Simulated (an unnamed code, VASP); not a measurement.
# BN in two plane-wave programs, part 2 of 2

Wanted: the spread between two codes on one cell, functional and k mesh.

VASP 6.6.1 and the unnamed code.

So far: The structure; VASP: G0W0 gap, PBE.

In doubt: GW ran without a cut-off Coulomb interaction for the vacuum, so the values of those runs are not to be relied on.

## Step 3: unnamed code: G0W0 gap, PBE

Level of this step: the unnamed code beside VASP: G0W0 on Kohn-Sham DFT, plane waves, PBE, G0W0 (unnamed code).

The unnamed code runs on its default PAW (the set named soft_2) files.

The same cell, functional and mesh now go to the unnamed code, which takes its cutoff from its data sets.

input.yaml reads:

```yaml
crystal:
  lattice:
    - [2.3793424431, 0.0, 0.0]
    - [-1.1896712215, 2.060571, 0.0]
    - [0.0, 0.0, 20.0]
  atoms:
    - { symbol: B, position: [0.3333333333, 0.6666666667, 0.4999839471] }
    - { symbol: "N", position: [0.6666666667, 0.3333333333, 0.5000160529] }
hamiltonian:
  xc: pbe
  pseudopotentials: { kind: paw }
kpoints:
  mp_grid: { grid: [9, 9, 1] }
scf:
  occupations: { method: fixed }
gw:
  n_empty_bands: 188
  ecut_chi: 90.0
  qp_bands: [v2, c2]
  qp_kpoints: band_edges
  screening: { model: contour_deformation }
```

Started as:

```
$ dft run input.yaml --threads 4 --pin off --max-ram 9216MiB --backend cpu --events-out ev --progress --plain --runs-dir out
```

Numbers of over 12 decimals in the logs are rounded to 6 here.

Output:

```text
Engine: dft, aarch64-unknown-linux-gnu
Pseudopotentials: kind: paw
Pseudopotential: B, paw, valence charge 3, recommended cutoff 420 eV (normal), B.paw
Pseudopotential: N, paw, valence charge 5, recommended cutoff 420 eV (normal), N.paw
Functional definition: PBE
  parameter kappa = 0.804
  parameter beta = 0.066725
  exchange = pbe_x(kappa = kappa, mu = beta*pi^2/3)
  correlation = pbe_c(beta = beta)
Crystal: 2 atoms, lattice volume = 98.056 Å³
Basis set: ecut = 420 eV, 1831 PW (Γ)
Bands: 8, of which v1, the nominal top of the filled ones, is band 4 counted from 1 (3 counted from 0)
Symmetry: 6 space group operations
Space group: P3m1 (ITA 156), of the structure as read, at distance tolerance 4.6e-5 Å
k-points: 12 of 81 (time reversal used)
Non-local potential: B, projectors of the file, l = 0: 2, l = 1: 2, l = 2: 1
Non-local potential: N, projectors of the file, l = 0: 2, l = 1: 2, l = 2: 1
PAW form: soft (Blöchl's): semilocal exchange-correlation on the pseudo side does not see the compensation charge
PAW one-centre angular grid: B, 110 points (default); XC on 64 Gauss nodes
PAW one-centre angular grid: N, 110 points (default); XC on 64 Gauss nodes
Initial density: superposition of atomic densities (neutral atoms: chi_scale 0, normalization atom), corrected by the library's trained network
Initial wavefunctions: pseudopotential atomic-orbital guess
Functional: x = pbe(κ = 0.804, μ = 0.219515), c = pbe(β = 0.066725)
SCF iter   1: F=—  HF=-542.038082 eV  |F-HF|=—  |Δ(HF+E_count)|=         —  Δρ=1.24e-3  dr2=1.82e-3  ethr=1.77e-3  ⟨swp⟩=5.2  Hψ=640  notcnv=0  defer=20
preconditioner: auto → none  [insulator: Δε(μ)=4.396 eV  Ē_g=16.509 eV  n_scr=10 (ndim 8)  ℏωp=10.6 eV  f_vac=0.788  ε∞_Penn≈1.4]
SCF iter   2: F=—  HF=-542.039833 eV  |F-HF|=—  |Δ(HF+E_count)|=   1.75e-3  Δρ=5.91e-4  dr2=3.97e-4  ethr=2.27e-5  ⟨swp⟩=3.2  Hψ=274  notcnv=0  defer=24
SCF iter   3: F=—  HF=-542.040181 eV  |F-HF|=—  |Δ(HF+E_count)|=   3.49e-4  Δρ=1.32e-4  dr2=1.44e-5  ethr=4.97e-6  ⟨swp⟩=3.8  Hψ=178  notcnv=0  defer=24
SCF iter   4: F=—  HF=-542.040192 eV  |F-HF|=—  |Δ(HF+E_count)|=   1.09e-5  Δρ=4.87e-5  dr2=1.33e-6  ethr=1.81e-7  ⟨swp⟩=2.8  Hψ=182  notcnv=0  defer=24
SCF iter   5: F=—  HF=-542.040192 eV  |F-HF|=—  |Δ(HF+E_count)|=   2.08e-7  Δρ=1.83e-5  dr2=1.15e-7  ethr=1.66e-8  ⟨swp⟩=2.0  Hψ=147  notcnv=0  defer=24
SCF iter   6: F=-542.040192 eV  HF=-542.040192 eV  |F-HF|=8.05e-9  |Δ(HF+E_count)|=   7.33e-8  Δρ=4.64e-6  dr2=1.34e-8  ethr=1.25e-9  ⟨swp⟩=7.5  Hψ=543  notcnv=0
SCF 1 converged in 6 iterations: F = -542.040192 eV  dr2 = 1.34e-8
  greatest PAW one-centre occupation: 0.817 electrons in one spin orbital (limit 2), on the N atom at site 1 (counted from 0), in its partial waves of l = 0
NSCF: frozen V_eff on 12 k-points
G₀W₀ screening: q 1/12
G₀W₀ screening: q 2/12 (q-point 7)
G₀W₀ screening: q 3/12 (q-point 8)
G₀W₀ screening: q 4/12 (q-point 11)
G₀W₀ screening: q 5/12 (q-point 2)
G₀W₀ screening: q 6/12 (q-point 3)
G₀W₀ screening: q 7/12 (q-point 4)
G₀W₀ screening: q 8/12 (q-point 5)
G₀W₀ screening: q 9/12 (q-point 6)
G₀W₀ screening: q 10/12 (q-point 9)
G₀W₀ screening: q 11/12 (q-point 10)
G₀W₀ screening: q 12/12
G₀W₀ self-energy: k 1/7
G₀W₀ self-energy: k 2/7
G₀W₀ self-energy: k 3/7
G₀W₀ self-energy: k 4/7
G₀W₀ self-energy: k 5/7
G₀W₀ self-energy: k 6/7
G₀W₀ self-energy: k 7/7
NSCF: frozen V_eff on 1 k-points
SCF converged after 6 iterations
Free energy (F): -542.040192 eV
Harris-Foulkes:  -542.040192 eV  (|F-HF|=8.05e-9)
Internal energy: -542.040192 eV  (E = F + TS)
E sigma→0 (E₀):  -542.040192 eV
Fermi energy:    -3.692132 eV
--- Per-component energies (eV) ---
  E_band       = -89.729390
  E_kinetic    = 191.458582
  E_local      = -3572.405059  (includes V_loc(G=0)·N_el)
  E_nonlocal   = 59.796969
  E_hartree    = 1686.076800
  E_xc         = -94.066052
  E_vxc        = -116.780511  (∫ρ·V_xc dr)
  E_paw        = -207.821695  (= ΣΔE_a)
  E_vpaw       = -23.950803  (= ΣTr[D̂ρ^β])
  E_aug_tail   = 0.000107  (compensation charges beyond the density's cutoff)
  E_ewald      = 1394.920157
  E_smearing   = -0.000000  (= −TS)
  E_closure    = 0.000000  (closes the sum)
  Σ components = -542.040192   (vs F -542.040192, Δ=0.00e0)
--- Band table (eV; the first three rows and the last of 12) ---
  k-point 0: bands = ["-22.3007", "-9.7893", "-4.8285", "-4.8285", "0.7876", "1.6510", "1.9258", "2.8497"]
  k-point 1: bands = ["-22.0372", "-9.4274", "-5.8575", "-5.3455", "1.2263", "2.0745", "2.3632", "3.2736"]
  k-point 2: bands = ["-21.2704", "-8.3701", "-8.2393", "-6.4347", "2.5043", "3.3139", "3.6716", "4.5097"]
  k-point 11: bands = ["-18.0205", "-12.5262", "-11.0161", "-3.6921", "1.3877", "9.1690", "10.9123", "11.8940"]
--- G₀W₀: contour deformation, 6 samples at zero and on the imaginary axis and 3 off it, 81 q-points, 188 empty bands' worth ---
  eigenvalues of the whole cell's RPA ε∞ on this k-mesh (on a slab, of 1 + 4πα/V) = 1.1049, 1.5743, 1.5743; static W/v taken at q = 0 is 0.807680
  gw.qp_kpoints: band_edges: 7 of 12 stored k-points solved, in 1 pass; an edge of the gap read off the rows below is read off those points alone
    valence top: of the k-points left out ik 7 came nearest to being solved in a further pass, in band 4 (counted from 1, as in the quasiparticle table): it holds the edge there only if its correction is more favourable than any solved in that band by at least 1.936 eV; those differ by 0.371 eV
    conduction bottom: of the k-points left out ik 5 came nearest to being solved in a further pass, in band 5 (counted from 1, as in the quasiparticle table): it holds the edge there only if its correction is more favourable than any solved in that band by at least 1.300 eV; those differ by 1.019 eV
    ik  band        ε_KS         Σx   Σc(E_QP)       V_xc       Z   E_QP_lin       E_QP  E_QP is
     0     3     -4.8285   -24.5113     3.3912   -19.8397  0.8062    -6.1287    -6.1088  root
     0     4     -4.8285   -24.5113     3.3912   -19.8397  0.8062    -6.1287    -6.1088  root
     0     5      0.7876    -1.2624    -1.7123    -3.5549  0.9091     1.3703     1.3678  root
     0     6      1.6510    -0.5155    -0.9344    -1.7161  0.9408     1.9176     1.9172  root
     1     3     -5.8575   -24.4641     3.6083   -19.4697  0.7981    -7.2704    -7.2436  root
     1     4     -5.3455   -24.4017     3.4873   -19.5929  0.8027    -6.6893    -6.6669  root
     1     5      1.2263    -1.2630    -1.7210    -3.5705  0.9081     1.8155     1.8128  root
     1     6      2.0745    -0.5550    -0.9592    -1.7954  0.9393     2.3561     2.3557  root
     3     3     -7.4331   -24.3567     3.9964   -18.8910  0.7870    -8.9370    -8.9024  root
     3     4     -6.7481   -19.3927     2.9756   -14.8807  0.7763    -8.3350    -8.2844  root
     3     5      4.0167    -6.7901    -3.7364   -12.1258  0.8154     5.6629     5.6160  root
     3     6      4.5736    -1.4772    -2.0255    -4.1928  0.8923     5.2686     5.2637  root
     4     3     -7.9951   -24.4093     4.1518   -18.7544  0.7826    -9.5364    -9.4981  root
     4     4     -5.0862   -19.9529     2.5156   -16.0659  0.7938    -6.4848    -6.4575  root
     4     5      1.8295    -6.8690    -3.6788   -12.0612  0.8265     3.3711     3.3428  root
     4     6      7.0934    -4.1230    -3.2319    -8.5087  0.8453     8.2746     8.2473  root
     8     3     -8.7588   -24.4073     4.3427   -18.4921  0.7745   -10.3809   -10.3312  root
     8     4     -4.5633   -20.2994     2.4201   -16.5765  0.7972    -5.8889    -5.8661  root
     8     5      1.4678    -6.6114    -3.6893   -11.7823  0.8286     2.9754     2.9493  root
     8     6      8.4434    -5.9184    -4.0504   -11.4482  0.8271     9.9683     9.9227  root
    10     3    -10.0909   -24.5552     4.7447   -18.1179  0.7568   -11.8546   -11.7835  root
    10     4     -4.3448   -20.2379     2.3172   -16.6525  0.7990    -5.6340    -5.6130  root
    10     5      1.8205    -6.9635    -3.8500   -12.3728  0.8211     3.4110     3.3797  root
    10     6      8.6988    -1.8406    -2.5563    -5.1926  0.8700     9.5081     9.4944  root
    11     3    -11.0161   -24.9968     5.1049   -18.0766  0.7447   -12.9114   -12.8315  root
    11     4     -3.6921   -20.8940     2.2480   -17.4809  0.8022    -4.8730    -4.8572  root
    11     5      1.3877    -6.4580    -3.9142   -11.8903  0.8237     2.9341     2.9058  root
    11     6      9.1690    -2.7874    -3.5364    -7.3404  0.8695    10.2127    10.1856  root
```

The job ended after 59 s (4 threads of Arm Neoverse N1, shared host; peak memory 0.77 GiB; 3.8 min of CPU time).

The column dr2 measures how far the density is from self-consistency, as an energy; F and HF (Harris–Foulkes) agree once it is small.

## Step 4: Comparison

Known differences besides the PAW data sets themselves: the two programs' PAW sets differ in cores and partial waves, which matters most in GW; the cutoff is 420 eV in the unnamed code and 450 eV in VASP; VASP leaves aspherical gradient terms in its spheres out (LASPH is not set), the unnamed code keeps them; the unnamed code integrates over frequency by contour deformation, VASP on a grid of NOMEGA points. Total energies have different zeros and are not compared.

The two programs side by side:

| quantity | unnamed code | VASP | difference |
| --- | --- | --- | --- |
| G0W0 gap on the mesh (eV) | 6.24 | 6.39 | -0.14 |
| PBE gap under it (eV) | 4.48 | 4.48 | 0.00 |

## Step 5: Outcome

```json
{"difference in G0W0 gap on the mesh (G0W0 gap, PBE)": "-0.14 eV"}
```

The difference in G0W0 gap on the mesh is -0.14 eV (G0W0 gap, PBE), at about the 0.15 eV picked in this series as the mark of a large difference. Differences of this kind measure data sets and numerical settings, not the functional's error against experiment.

[Lines on the potential files, build, host, timing and source positions are cut from VASP's logs without a mark.]

[Logs are printed without paths, hosts, clocks, repeated set-up lines and the standing remarks that a program may print on its own settings, such as how far it seeks lower states.]

[Hosts, paths, dates, database ids (printed as entryN), source tags and the programs' standing remarks are cut or masked in the printed files.]
